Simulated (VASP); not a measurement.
# PmS (Fm-3m) in VASP: a series of runs

PmS is run at these levels: PBE; tasks: single point.

Program: VASP 6.6.1. These are calculated values, not measurements. Logs are shortened: lines on timing, memory, paths and dates and some standing lists are left out, and cuts for length are marked.

### 1 The cell of the first run

Symmetry: Fm-3m, No. 225, cubic system. The conventional cell has a = 5.650 Å, b = 5.650 Å, c = 5.650 Å, α = 90.00°, β = 90.00°, γ = 90.00°. Within 3.7 Å of Pm (site symmetry m-3m) lie 6 S at 2.83 Å. Within 3.7 Å of S (site symmetry m-3m) lie 6 Pm at 2.83 Å.

### 2 Single point, PBE

Input file INCAR:

```
PREC = Accurate
ENCUT = 600
EDIFF = 1E-6
ISMEAR = -1
SIGMA = 0.1
LREAL = False
LASPH = True
NELM = 200
ALGO = Normal
ISIF = 2
LWAVE = False
LCHARG = True
GGA = PE
LELF = True
LVHAR = True
NBANDS = 18
GGA_COMPAT = False
LMAXMIX = 6
```

Input file KPOINTS:

```
regular mesh
0
Gamma
  1 1 1
```

Input file POSCAR:

```
PmS
1.0
    0.0000000000      2.8250000000      2.8250000000
    2.8250000000      0.0000000000      2.8250000000
    2.8250000000      2.8250000000      0.0000000000
Pm S
1 1
Direct
    0.0000000000      0.0000000000      0.0000000000
    0.5000000000      0.5000000000      0.5000000000
```

Potentials or basis: VASP PAW PBE potentials, release 64 (Pm, S).

On the command line:

```console
> cat potpaw_PBE.64/Pm/POTCAR potpaw_PBE.64/S/POTCAR > POTCAR
> mpirun -np 1 vasp_gam > vasp.out
```

OUTCAR:

```text
PREC = Accurate
   ENCUT = 600
   EDIFF = 1E-6
   ISMEAR = -1
   LREAL = False
   LASPH = True
   NELM = 200
   ISIF = 2
   GGA = PE

 ion  position               nearest neighbor table
   1  0.000  0.000  0.000-   2 2.83   2 2.83   2 2.83   2 2.83   2 2.83   2 2.83
   2  0.500  0.500  0.500-   1 2.83   1 2.83   1 2.83   1 2.83   1 2.83   1 2.83

  LATTYP: Found a face centered cubic cell.
 ALAT       =     5.6500000000

  Lattice vectors:

 A1 = (   0.0000000000,   2.8250000000,   2.8250000000)
 A2 = (   2.8250000000,   0.0000000000,   2.8250000000)
 A3 = (   2.8250000000,   2.8250000000,   0.0000000000)

Analysis of symmetry for initial positions (statically):
=====================================================================
 Subroutine PRICEL returns:
 Original cell was already a primitive cell.

 Routine SETGRP: Setting up the symmetry group for a
 face centered cubic supercell.

 Subroutine GETGRP returns: Found 48 space group operations
 (whereof 48 operations were pure point group operations)
 out of a pool of 48 trial point group operations.

The static configuration has the point symmetry O_h .

Analysis of symmetry for dynamics (positions and initial velocities):
=====================================================================
 Subroutine PRICEL returns:
 Original cell was already a primitive cell.

 Routine SETGRP: Setting up the symmetry group for a
 face centered cubic supercell.

 Subroutine GETGRP returns: Found 48 space group operations
 (whereof 48 operations were pure point group operations)
 out of a pool of 48 trial point group operations.

The dynamic configuration has the point symmetry O_h .

 Subroutine INISYM returns: Found 48 space group operations
 (whereof 48 operations are pure point group operations),
 and found     1 'primitive' translations

----------------------------------------------------------------------------------------

                                     Primitive cell

  volume of cell :      45.0905

  direct lattice vectors                    reciprocal lattice vectors
     0.000000000  2.825000000  2.825000000    -0.176991150  0.176991150  0.176991150
     2.825000000  0.000000000  2.825000000     0.176991150 -0.176991150  0.176991150
     2.825000000  2.825000000  0.000000000     0.176991150  0.176991150 -0.176991150

  length of vectors
     3.995153314  3.995153314  3.995153314     0.306557665  0.306557665  0.306557665

  position of ions in fractional coordinates (direct lattice)
     0.000000000  0.000000000  0.000000000
     0.500000000  0.500000000  0.500000000

  ion indices of the primitive-cell ions
   primitive index   ion index
                 1           1
                 2           2

----------------------------------------------------------------------------------------

 KPOINTS: regular mesh

Automatic generation of k-mesh.
 Grid dimensions read from file:
 generate k-points for:    1    1    1

 Generating k-lattice:

  Cartesian coordinates                     Fractional coordinates (reciprocal lattice)
    -0.176991150  0.176991150  0.176991150     1.000000000  0.000000000  0.000000000
     0.176991150 -0.176991150  0.176991150     0.000000000  1.000000000  0.000000000
     0.176991150  0.176991150 -0.176991150     0.000000000  0.000000000  1.000000000

  Length of vectors
     0.306557665  0.306557665  0.306557665

  Shift w.r.t. Gamma in fractional coordinates (k-lattice)
     0.000000000  0.000000000  0.000000000

 Subroutine IBZKPT returns following result:
 ===========================================

 Found      1 irreducible k-points:

 Following reciprocal coordinates:
            Coordinates               Weight
  0.000000  0.000000  0.000000      1.000000
   k-points           NKPTS =      1   k-points in BZ     NKDIM =      1   number of bands    NBANDS=     18
   number of dos      NEDOS =    301   number of ions     NIONS =      2
   total plane-waves  NPLWV =  32768
   dimension x,y,z NGX =    32 NGY =   32 NGZ =   32
   dimension x,y,z NGXF=    64 NGYF=   64 NGZF=   64
   ions per type =               1   1
   NGX,Y,Z   is equivalent  to a cutoff of  13.32, 13.32, 13.32 a.u.
   NGXF,Y,Z  is equivalent  to a cutoff of  26.63, 26.63, 26.63 a.u.
 SYSTEM =  unknown system
   PREC   = accura    normal or accurate (medium, high low for compatibility)
   ISTART =      0    job   : 0-new  1-cont  2-samecut
   ICHARG =      2    charge: 1-file 2-atom 10-const
   ISPIN  =      1    spin polarized calculation?
   LNONCOLLINEAR =      F non collinear calculations
   LSORBIT =      F    spin-orbit coupling
   LASPH  =      T    aspherical Exc in radial PAW
   ENCUT  =  600.0 eV  44.10 Ry    6.64 a.u.   7.98  7.98  7.98*2*pi/ulx,y,z
   NELM   =    200;   NELMIN=  2; NELMDL= -5     # of ELM steps
   EDIFF  = 0.1E-05   stopping-criterion for ELM
   LREAL  =      F    real-space projection
   EDIFFG = 0.1E-04   stopping-criterion for IOM
   NSW    =      0    number of steps for IOM
   IBRION =     -1    ionic relax: 0-MD 1-quasi-New 2-CG
   NFREE  =      0    steps in history (QN), initial steepest desc. (CG)
   ISIF   =      2    stress and relaxation
   ISYM   =      2    0-nonsym 1-usesym 2-fastsym
   POTIM  = 0.5000    time-step for ionic-motion
   TEBEG  =    0.0;   TEEND  =   0.0 temperature during run
   PSTRESS=    0.0 pullay stress
   NELECT =      21.0000    total number of electrons
   NUPDOWN=      -1.0000    fix difference up-down
   EMIN   =  10.00;   EMAX   =-10.00  energy-range for DOS
   EFERMI =   0.00;   METHOD = LEGACY
   ISMEAR =    -1;   SIGMA  =   0.10  broadening in eV -4-tet -1-fermi 0-gaus
   EFERMI_NEDOS =   21; number of points for ismear=-14 and -15
   IALGO  =     38    algorithm
   IMIX   =      4    mixing-type and parameters
     AMIX     =   0.40;   BMIX     =  1.00
     AMIX_MAG =   1.60;   BMIX_MAG =  1.00
  volume/ion in A,a.u.               =      22.55       152.14
  Fermi-wavevector in a.u.,A,eV,Ry     =   1.268974  2.398014 21.909403  1.610296
  Thomas-Fermi vector in A             =   2.402040
   LORBIT       =      0    0 simple, 1 ext, 2 COOP (PROOUT), +10 PAW based schemes
   GGA     = PE    functional components
   LHFCALC =     F    Hartree Fock is set to
   AEXX    =    0.0000 exact exchange contribution
   IVDW    =     0    specifies the selected vdW correction
   LEPSILON=     F    determine dielectric tensor
   LRPA    =     F    only Hartree local field effects (RPA)
 non-spin polarized calculation
  energy-cutoff  :      600.00
  volume of cell :       45.09
 maximum number of plane-waves:       730
 NGX is ok and might be reduce to    30
   NGX = 15   NGY = 15   NGZ = 15

 number of electron      21.0000001 magnetization

 Free energy of the ion-electron system (eV)
  ---------------------------------------------------
  ext. energy  EPLUGINS =         0.00000000
  ---------------------------------------------------
  free energy    TOTEN  =        -4.44088295 eV

  energy without entropy =       -3.54984450  energy(sigma->0) =       -3.99536372

 E-fermi :   8.5987     XC(G=0): -10.2641

 val. band max:        8.5775759890   @ k =   0.0000   0.0000   0.0000
 cond. band min:       8.6223755752   @ k =   0.0000   0.0000   0.0000
 fundamental gap:      0.0447995862
 Fermi energy:         8.5986931779

 k-point     1 :       0.0000    0.0000    0.0000
  band No.  band energies     occupation
      1     -30.1246      2.00000
      2     -10.6145      2.00000
      3     -10.6145      2.00000
      4     -10.6145      2.00000
      5      -5.4983      2.00000
      6       5.3568      2.00000
[... 10 lines left out ...]
     17       9.0143      0.03084
     18       9.0143      0.03084

------------------------ aborting loop because EDIFF is reached ----------------------------------------

  FORCE on cell =-STRESS in cart. coord.  units (eV):
  Direction    XX          YY          ZZ          XY          YZ          ZX
  --------------------------------------------------------------------------------------
  -------------------------------------------------------------------------------------
  Total        7.5038153      7.5038153      7.5038153     -0.0000000      0.0000000     -0.0000000
  in kB      266.6289898    266.6289898    266.6289898     -0.0000000      0.0000000     -0.0000000
  external PRESSURE =     266.6289898 kB  Pullay stress =       0.0000000 kB

 VOLUME and BASIS-vectors are now :
 -----------------------------------------------------------------------------
  energy-cutoff  :      600.00
  volume of cell :       45.09
      direct lattice vectors                 reciprocal lattice vectors
     0.000000000  2.825000000  2.825000000    -0.176991150  0.176991150  0.176991150
     2.825000000  0.000000000  2.825000000     0.176991150 -0.176991150  0.176991150
     2.825000000  2.825000000  0.000000000     0.176991150  0.176991150 -0.176991150

 POSITION                                       TOTAL-FORCE (eV/Angst)
 -----------------------------------------------------------------------------------
      0.00000      0.00000      0.00000        -0.000000      0.000000     -0.000000
      2.82500      2.82500      2.82500         0.000000     -0.000000      0.000000
 -----------------------------------------------------------------------------------
    total drift:                                0.000000     -0.000000     -0.000000

  FREE ENERGIE OF THE ION-ELECTRON SYSTEM (eV)
  ---------------------------------------------------
  free  energy   TOTEN  =        -4.4408829469 eV

  energy  without entropy=       -3.5498445026  energy(sigma->0) =       -3.99536372
```

Wall time 9.3 s (1 thread of Intel Xeon Platinum 8559C (Emerald Rapids), shared host); peak memory 0.17 GiB.

What came out:

* Free energy: -4.4409 eV
* Pressure: 26.7 GPa

Caveat: the k points lie up to 1.93 Å⁻¹ apart; spin-orbit coupling is left out, which moves the levels of the heavy elements; without U or exact exchange the f levels are misplaced, which can close gaps and shift moments and volumes. With open d or f shells a metallic result of PBE can be an artefact of self-interaction; +U or a hybrid may open a gap.

### 3 Single point, PBE

Input file INCAR:

```
SYSTEM = PmS
PREC     = Accurate       ! precision mode
ENCUT    = 600            ! plane-wave cutoff, eV
EDIFF    = 1E-6           ! SCF threshold, eV
ISMEAR   = -1             ! smearing method
SIGMA    = 0.1            ! smearing width, eV
LREAL    = .FALSE.        ! projectors in reciprocal space
LASPH    = .TRUE.         ! aspherical terms in the spheres
NELM     = 200            ! most SCF steps
ALGO     = Normal         ! electronic algorithm
ISIF     = 2              ! what is computed and relaxed
LWAVE    = .FALSE.        ! write WAVECAR
LCHARG   = .FALSE.        ! write CHGCAR
GGA      = PE             ! functional
NBANDS   = 18             ! bands
GGA_COMPAT= .FALSE.      
LMAXMIX  = 6              ! l up to which the mixer works
```

Input file KPOINTS:

```
Automatic mesh
0
G
  1 1 1
  0 0 0
```

POSCAR is that of step 2.

Potentials or basis: VASP PAW PBE potentials, release 64 (Pm, S).

On the command line:

```console
> cat potpaw_PBE.64/Pm/POTCAR potpaw_PBE.64/S/POTCAR > POTCAR
> mpirun -np 1 vasp_gam > vasp.out
```

It took 9.5 s on 1 thread of Intel Xeon Platinum 8559C (Emerald Rapids), shared host; peak memory 0.17 GiB.

Results (log left out):

```yaml
Free_energy: -4.4409 eV
Pressure: 26.7 GPa
```

Levels at points of the mesh, in eV from the Fermi level:
| k point | band 7 | band 8 | band 9 | band 10 | band 11 | band 12 |
| --- | --- | --- | --- | --- | --- | --- |
| (0.00, 0.00, 0.00) | -3.24 | -3.24 | -0.02 | 0.02 | 0.02 | 0.02 |

Caveat: the k points lie up to 1.93 Å⁻¹ apart; spin-orbit coupling is left out, which moves the levels of the heavy elements; without U or exact exchange the f levels are misplaced, which can close gaps and shift moments and volumes. With open d or f shells a metallic result of PBE can be an artefact of self-interaction; +U or a hybrid may open a gap.

Refining the calculation:

There is a warning in the output of one of the VASP runs behind these results (PmS, PBE, 1×1×1 mesh):

```
Your highest band is occupied at some k-points! Unless you are
performing a calculation for an insulator or semiconductor, without
unoccupied bands, you have included TOO FEW BANDS!! Please increase
the parameter NBANDS in file INCAR to ensure that the highest band
is unoccupied at all k-points. It is always recommended to include
a few unoccupied bands to accelerate the convergence of
molecular-dynamics runs (even for insulators or semiconductors),
since the presence of unoccupied bands improves wavefunction
prediction and helps to suppress 'band-crossings'.
```

With 18 bands the highest one wasn't always empty. A run without an empty band can't tell whether further states should be occupied, and if they should, its results are off.

The run was repeated with this line in the INCAR, and nothing else changed:

```
NBANDS = 26
```

The warning no longer appears.

|  | first run | second run |
| --- | --- | --- |
| energy per atom, σ → 0 (eV) | -1.9977 | -1.9978 |
| pressure (GPa) | 26.66 | 28.09 |

With the change the pressure rises by 1.43 GPa. As far as this setting goes, the second run's values are the better ones. The other settings and the input cell are as before, and weren't tested.

Both runs used VASP 6.6.1, the later one in a build with local bug fixes that don't change this comparison. The second took 11 s on one core of an Intel Xeon 6975P-C, on a shared host.
